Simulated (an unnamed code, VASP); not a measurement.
## CsPbBr3: VASP beside the unnamed code

Aim: how closely do two programs agree when they are given the same cell, functional and k mesh? The cell is taken from a series of runs on this material, whose earlier steps may have relaxed, scaled, displaced or heated it; both programs get it as it stands.

Main program and level: unnamed code; plane waves, with VASP 6.6.1 beside it; r2SCAN.

## 1. Set-up

The structure is cubic, space group Pm-3m (No. 221). The conventional cell has a = 5.870 Å, b = 5.870 Å, c = 5.870 Å, α = 90.00°, β = 90.00°, γ = 90.00°. Nearest to Cs lie 12 Br at 4.15 Å. Nearest to Pb lie 6 Br at 2.94 Å. Br has 2 Pb at 2.94 Å and 4 Cs at 4.15 Å nearest. Farther neighbours and most contacts between anions are not listed.

## 2. VASP: G0W0 gap, r2SCAN

Quasiparticle shifts depend on high empty states and on the cores, so they are the hardest test of two PAW sets.

Lines of VASP's logs that name or quote its potential files are left out.

The run reads the wave functions of an earlier VASP run, which isn't shown here.

File INCAR:

```
SYSTEM = CsPbBr3
PREC = Accurate
ENCUT = 300
ISMEAR = 0
SIGMA = 0.01
LREAL = .FALSE.
METAGGA = R2SCAN
LASPH = .TRUE.
NBANDS = 482
ALGO = EVGW0
NELMGW = 1
ENCUTGW = 100
NOMEGA = 64
PRECFOCK = Fast
NBANDSGW = 31
LWAVE = .FALSE.
LCHARG = .FALSE.
```

File POSCAR:

```
CsPbBr3
1.0
    5.8700000000      0.0000000000      0.0000000000
    0.0000000000      5.8700000000      0.0000000000
    0.0000000000      0.0000000000      5.8700000000
Cs Pb Br
1 1 3
Direct
    0.0000000000      0.0000000000      0.0000000000
    0.5000000000      0.5000000000      0.5000000000
    0.0000000000      0.5000000000      0.5000000000
    0.5000000000      0.0000000000      0.5000000000
    0.5000000000      0.5000000000      0.0000000000
```

File KPOINTS:

```
Automatic mesh
0
Gamma
2 2 2
0 0 0
```

The projector-augmented-wave data sets are Cs_sv_GW, Pb_d_GW and Br_GW (PBE family, release 64).

Command:

```sh
> export OMP_NUM_THREADS=4
> mpirun -np 1 vasp_std
```

Numbers of over 12 decimals in the logs are rounded to 6 here.

Log:

```text
[banner, memory and clock lines left out]
running    1 mpi-ranks, on    1 nodes
 distrk:  each k-point on    1 cores,    1 groups
 distr:  one band on    1 cores,    1 groups
 Offloading initialized ...    1 GPUs detected
 POSCAR found type information on POSCAR CsPbBr
 POSCAR found :  3 types and       5 ions
|                                                                             |
|               ----> ADVICE to this user running VASP <----                  |
|                                                                             |
|     You enforced a specific xc type in the INCAR file but a different       |
|     [... a line on the potential file left out ...]
|     I HOPE YOU KNOW WHAT YOU ARE DOING!                                     |
|                                                                             |

|                                                                             |
|           W    W    AA    RRRRR   N    N  II  N    N   GGGG   !!!           |
|           W    W   A  A   R    R  NN   N  II  NN   N  G    G  !!!           |
|           W    W  A    A  R    R  N N  N  II  N N  N  G       !!!           |
|           W WW W  AAAAAA  RRRRR   N  N N  II  N  N N  G  GGG   !            |
|           WW  WW  A    A  R   R   N   NN  II  N   NN  G    G                |
|           W    W  A    A  R    R  N    N  II  N    N   GGGG   !!!           |
|                                                                             |
|     The default for ENCUTGWSOFT is different in this version of VASP.       |
|     please manually set ENCUTGWSOFT =100 in the INCAR file.                 |
|                                                                             |

 LDA part: xc-table for (None), standard interpolation
 found WAVECAR, reading the header
 POSCAR, INCAR and KPOINTS ok, starting setup
 FFT: planning ... GRIDC
 FFT: planning ... GRID_SOFT
 FFT: planning ... GRID
 reading WAVECAR
 the WAVECAR file was read successfully
 initial charge from wavefunction

 The Fermi energy was updated, please check that it is located mid-gap
 values below the HOMO (VB) or above the LUMO (CB) will cause erroneous energies
 E-fermi :   1.7893

 calculate exact exchange contribution
 the WAVEDER file was read successfully
|                                                                             |
|           W    W    AA    RRRRR   N    N  II  N    N   GGGG   !!!           |
|           W    W   A  A   R    R  NN   N  II  NN   N  G    G  !!!           |
|           W    W  A    A  R    R  N N  N  II  N N  N  G       !!!           |
|           W WW W  AAAAAA  RRRRR   N  N N  II  N  N N  G  GGG   !            |
|           WW  WW  A    A  R   R   N   NN  II  N   NN  G    G                |
|           W    W  A    A  R    R  N    N  II  N    N   GGGG   !!!           |
|                                                                             |
|     Automatic setting of frequency mesh for GW failed. Frequency mesh       |
|     properly not suitable for determining QP energies. Consider             |
|     increasing number of kpoints.                                           |
|                                                                             |

energies w=
    0.000    0.000    1.505    0.000    3.007    0.000    4.503    0.000
    5.990    0.000    7.465    0.000    8.927    0.000   10.373    0.000
   11.801    0.000   13.213    0.000   14.605    0.000   15.979    0.000
   17.335    0.000   18.674    0.000   19.995    0.000   21.301    0.000
   22.594    0.000   23.873    0.000   25.142    0.000   26.402    0.000
   27.656    0.000   28.906    0.000   30.153    0.000   31.402    0.000
   32.653    0.000   33.911    0.000   35.177    0.000   36.456    0.000
   37.750    0.000   39.063    0.000   40.399    0.000   41.762    0.000
   43.157    0.000   44.587    0.000   46.060    0.000   47.580    0.000
   49.153    0.000   50.789    0.000   52.494    0.000   54.277    0.000
   56.151    0.000   58.125    0.000   60.215    0.000   62.436    0.000
   64.807    0.000   67.350    0.000   70.090    0.000   73.058    0.000
   76.290    0.000   79.832    0.000   83.736    0.000   88.070    0.000
   92.916    0.000   98.380    0.000  104.593    0.000  111.731    0.000
  120.022    0.000  129.778    0.000  141.427    0.000  155.580    0.000
  173.138    0.000  195.485    0.000  224.865    0.000  265.167    0.000
 responsefunction array rank=     480
 LDA part: xc-table for (None), standard interpolation

 allocating  64 responsefunctions rank=   480
 shmem allocating  64 responsefunctions rank=   480
 response function shared by NCSHMEM nodes    1
 Doing            64  frequencies on each core in blocks of            64
NQ=   1    0.0000    0.0000    0.0000,
|.........|.........|.........|.........|.........|.........|.........|.........
 performed        288000 updates of chi_q(r,r)
 total number of BLAS operations        490.41 Gflops
NQ=   2    0.5000    0.0000    0.0000,
|.........|.........|.........|.........|.........|.........|.........|.........
 performed        695000 updates of chi_q(r,r)
 total number of BLAS operations       1199.18 Gflops
NQ=   3    0.5000    0.5000    0.0000,
|.........|.........|.........|.........|.........|.........|.........|.........
 performed       1102000 updates of chi_q(r,r)
 total number of BLAS operations       1914.05 Gflops
NQ=   4    0.5000    0.5000    0.5000,
|.........|.........|.........|.........|.........|.........|.........|.........
 performed       1390000 updates of chi_q(r,r)
 total number of BLAS operations       2445.71 Gflops
 resolving degeneracies of screened two electron integrals

 calculate QP shifts <psi_nk| G(iteration)W_0 |psi_nk>: iteration 1
 entering main loop
```

OUTCAR, selected parts (step 2):

```text
ion  position               nearest neighbor table
   1  0.000  0.000  0.000-
   2  0.500  0.500  0.500-   3 2.94   4 2.94   5 2.94   5 2.94   4 2.94   3 2.94
   3  0.000  0.500  0.500-   2 2.94   2 2.94
   4  0.500  0.000  0.500-   2 2.94   2 2.94
   5  0.500  0.500  0.000-   2 2.94   2 2.94

  LATTYP: Found a simple cubic cell.
 ALAT       =     5.8700000000

 Subroutine GETGRP returns: Found 48 space group operations
 (whereof 48 operations were pure point group operations)

The static configuration has the point symmetry O_h .

 Found      4 irreducible k-points:

   k-points           NKPTS =      4   k-points in BZ     NKDIM =      8   number of bands    NBANDS=    482

   dimension x,y,z NGX =    36 NGY =   36 NGZ =   36
   dimension x,y,z NGXF=    72 NGYF=   72 NGZF=   72

   ENCUT  =  300.0 eV  22.05 Ry    4.70 a.u.   8.29  8.29  8.29*2*pi/ulx,y,z

   NELECT =      46.0000    total number of electrons

  energy-cutoff  :      300.00
  volume of cell :      202.26
      direct lattice vectors                 reciprocal lattice vectors
     5.870000000  0.000000000  0.000000000     0.170357751  0.000000000  0.000000000
     0.000000000  5.870000000  0.000000000     0.000000000  0.170357751  0.000000000
     0.000000000  0.000000000  5.870000000     0.000000000  0.000000000  0.170357751

 k-points in reciprocal lattice and weights: Automatic mesh
   0.00000000  0.00000000  0.00000000       0.125
   0.50000000  0.00000000  0.00000000       0.375
   0.50000000  0.50000000  0.00000000       0.375
   0.50000000  0.50000000  0.50000000       0.125

 E-fermi :   1.7893

 QP shifts <psi_nk| G(iteration)W_0 |psi_nk>: iteration 1
 for sc-GW calculations column KS-energies equals QP-energies in previous step
 and V_xc(KS)=  KS-energies - (<T + V_ion + V_H > + <T+V_H+V_ion>^1  + <V_x>^1)
 k-point   1 :       0.0000    0.0000    0.0000
  band No.  KS-energies  QP-energies   sigma(KS)   V_xc(KS)     V^pw_x(r,r')   Z            occupation Imag(sigma)
    ...
     20      -1.4217      -2.5851     -14.1334     -12.6853     -16.2870       0.8034       2.0000       0.5834
     21      -1.2992      -2.3885     -14.3199     -12.9645     -16.4249       0.8037       2.0000       0.5690
     22      -1.2992      -2.3885     -14.3199     -12.9645     -16.4249       0.8037       2.0000       0.5690
     23      -1.2992      -2.3885     -14.3199     -12.9645     -16.4249       0.8037       2.0000       0.5690
     24       4.3634       4.6294      -5.5417      -5.8518      -2.4937       0.8580       0.0000      -0.4445
     25       5.3372       5.8370      -5.5556      -6.1383      -2.5922       0.8579       0.0000      -0.4468
     26       5.3372       5.8370      -5.5556      -6.1383      -2.5922       0.8579       0.0000      -0.4468
     27       6.1601       6.6908      -6.3583      -6.9812      -3.2252       0.8521       0.0000      -0.4657
    ...

 k-point   2 :       0.5000    0.0000    0.0000
  band No.  KS-energies  QP-energies   sigma(KS)   V_xc(KS)     V^pw_x(r,r')   Z            occupation Imag(sigma)
    ...
     20      -1.5492      -2.7283     -13.8459     -12.3812     -15.9707       0.8051       2.0000       0.5835
     21      -1.4081      -2.5369     -14.1425     -12.7390     -16.2635       0.8043       2.0000       0.5768
     22      -1.4081      -2.5369     -14.1425     -12.7390     -16.2635       0.8043       2.0000       0.5768
     23      -0.6471      -1.8254     -14.7761     -13.3202     -16.4058       0.8093       2.0000       0.4896
     24       3.7755       4.0799      -9.5275      -9.8932      -6.3498       0.8323       0.0000      -0.4851
     25       5.8070       6.2754      -6.1902      -6.7391      -3.1169       0.8533       0.0000      -0.4670
     26       6.3628       6.6919      -5.7242      -6.1094      -2.6079       0.8542       0.0000      -0.4810
     27       6.3896       7.0611      -6.2601      -7.0470      -3.2354       0.8534       0.0000      -0.4703
    ...

 k-point   3 :       0.5000    0.5000    0.0000
  band No.  KS-energies  QP-energies   sigma(KS)   V_xc(KS)     V^pw_x(r,r')   Z            occupation Imag(sigma)
    ...
     20      -1.6413      -2.8641     -13.8499     -12.3295     -16.0006       0.8043       2.0000       0.5915
     21      -1.5337      -2.7111     -14.7454     -13.2828     -16.8577       0.8050       2.0000       0.5681
     22      -0.9290      -2.0061     -14.4950     -13.1518     -16.5758       0.8019       2.0000       0.5529
     23       0.1160      -1.0525     -14.8018     -13.3716     -16.1074       0.8170       2.0000       0.4370
     24       3.2833       3.5590      -9.1980      -9.5284      -6.0873       0.8345       0.0000      -0.4616
     25       3.2833       3.5590      -9.1980      -9.5284      -6.0873       0.8345       0.0000      -0.4616
     26       6.1093       6.6448      -9.5619     -10.2053      -6.2366       0.8323       0.0000      -0.5589
     27       6.5534       7.2733      -6.4177      -7.2631      -3.2460       0.8515       0.0000      -0.4806
    ...

 k-point   4 :       0.5000    0.5000    0.5000
  band No.  KS-energies  QP-energies   sigma(KS)   V_xc(KS)     V^pw_x(r,r')   Z            occupation Imag(sigma)
    ...
     20      -0.9176      -1.9936     -14.5204     -13.1787     -16.6043       0.8020       2.0000       0.5530
     21      -0.9176      -1.9936     -14.5204     -13.1787     -16.6043       0.8020       2.0000       0.5530
     22      -0.9176      -1.9936     -14.5204     -13.1787     -16.6043       0.8020       2.0000       0.5530
     23       0.8457      -0.2959     -14.9042     -13.5076     -15.9549       0.8174       2.0000       0.3976
     24       2.7328       2.9728      -8.6875      -8.9739      -5.6157       0.8380       0.0000      -0.4449
     25       2.7328       2.9728      -8.6875      -8.9739      -5.6157       0.8380       0.0000      -0.4449
     26       2.7328       2.9728      -8.6875      -8.9739      -5.6157       0.8380       0.0000      -0.4449
     27       5.9283       6.2575      -5.6408      -6.0257      -2.5015       0.8552       0.0000      -0.4608
    ...
```

## Correction: the frequency grid was too coarse

One thing was left open. The log of VASP's run of step 2 says:

```text
 -----------------------------------------------------------------------------
|                                                                             |
|           W    W    AA    RRRRR   N    N  II  N    N   GGGG   !!!           |
|           W    W   A  A   R    R  NN   N  II  NN   N  G    G  !!!           |
|           W    W  A    A  R    R  N N  N  II  N N  N  G       !!!           |
|           W WW W  AAAAAA  RRRRR   N  N N  II  N  N N  G  GGG   !            |
|           WW  WW  A    A  R   R   N   NN  II  N   NN  G    G                |
|           W    W  A    A  R    R  N    N  II  N    N   GGGG   !!!           |
|                                                                             |
|     Automatic setting of frequency mesh for GW failed. Frequency mesh       |
|     properly not suitable for determining QP energies. Consider             |
|     increasing number of kpoints.                                           |
|                                                                             |
 -----------------------------------------------------------------------------
```

The input set NOMEGA = 64 and nothing else about the grid, which reaches 265 eV with a spacing of 1.45 eV near 10 eV. Its first step, 1.50 eV, is too large beside a starting gap of 1.89 eV. The warning suggests more k points, but the grid itself can be refined on the same mesh. A coarse grid also brings a wide broadening, because the default CSHIFT goes as OMEGAMAX/NOMEGA, and that shifts the quasiparticle levels.

The rerun takes more frequencies, sets the end of the grid's dense part (OMEGAMAX), and fixes CSHIFT so that grid and broadening can be tested one at a time. After a fresh ground state and empty bands, the GW step runs with these changes:

```diff
-NBANDS = 482
+NBANDS = 484
-NOMEGA = 64
+NOMEGA = 384
+MAXMEM = 1400
+OMEGAMAX = 30
+CSHIFT = 0.2
```

MAXMEM only caps each rank's memory. NBANDS is rounded up to a multiple of the ranks. Started by `mpirun -np 11 vasp_std`, it gives these band edges in OUTCAR:

```text
 k-point   4 :       0.5000    0.5000    0.5000
  band No.  KS-energies  QP-energies   sigma(KS)   V_xc(KS)     V^pw_x(r,r')   Z            occupation Imag(sigma)
    ...
     23       0.8457      -0.0041     -14.6200     -13.5076     -15.9549       0.7640       2.0000       0.0382
     24       2.7328       2.6697      -9.0553      -8.9739      -5.6157       0.7744       0.0000      -0.0472
```

One finer run alone wouldn't show convergence, so it is part of a series:

| run | NOMEGA | OMEGAMAX (eV) | CSHIFT (eV) | spacing near 10 eV (eV) | grid warning | gap (eV) |
| --- | --- | --- | --- | --- | --- | --- |
| first run | 64 | default | default | 1.45 | yes | 3.269 |
| the same again | 64 | default | default | 1.45 | yes | 3.269 |
| test | 192 | 30 | 0.4 | 0.30 | no | 2.701 |
| test | 192 | 30 | 0.2 | 0.30 | no | 2.684 |
| rerun | 384 | 30 | 0.2 | 0.15 | no | 2.674 |

Doubling the grid from 192 to 384 points moves the gap by 10 meV, and the warning is gone. Halving the broadening from 0.4 to 0.2 eV moves it by 17 meV. The rerun is thus converged in the frequency integration to about 0.03 eV. The first run was on 1 × NVIDIA H100 80GB HBM3 (shared with other runs) with 1 MPI rank × 4 threads of AMD EPYC 7R13 (Zen 3), shared host. The new runs used another build of VASP 6.6.1, on 11 MPI ranks of AMD EPYC (Zen 3) in a virtual machine, shared host.

The quasiparticle gap on this mesh is 2.67 eV, not 3.27 eV: the first grid put it 0.59 eV (22 %) too high. Any other number that rests on VASP's first quasiparticle levels is still that of the coarse grid. Convergence in the bands, the response cutoff and the k mesh is a separate matter, which this test doesn't settle.

(Part 1 of 2 ends here.)

[Lines on the potential files, build, host, timing and source positions are cut from VASP's logs without a mark.]

[Logs are printed without paths, hosts, clocks, repeated set-up lines and the standing remarks that a program may print on its own settings, such as how far it seeks lower states.]

[Hosts, paths, dates, database ids (printed as entryN), source tags and the programs' standing remarks are cut or masked in the printed files.]
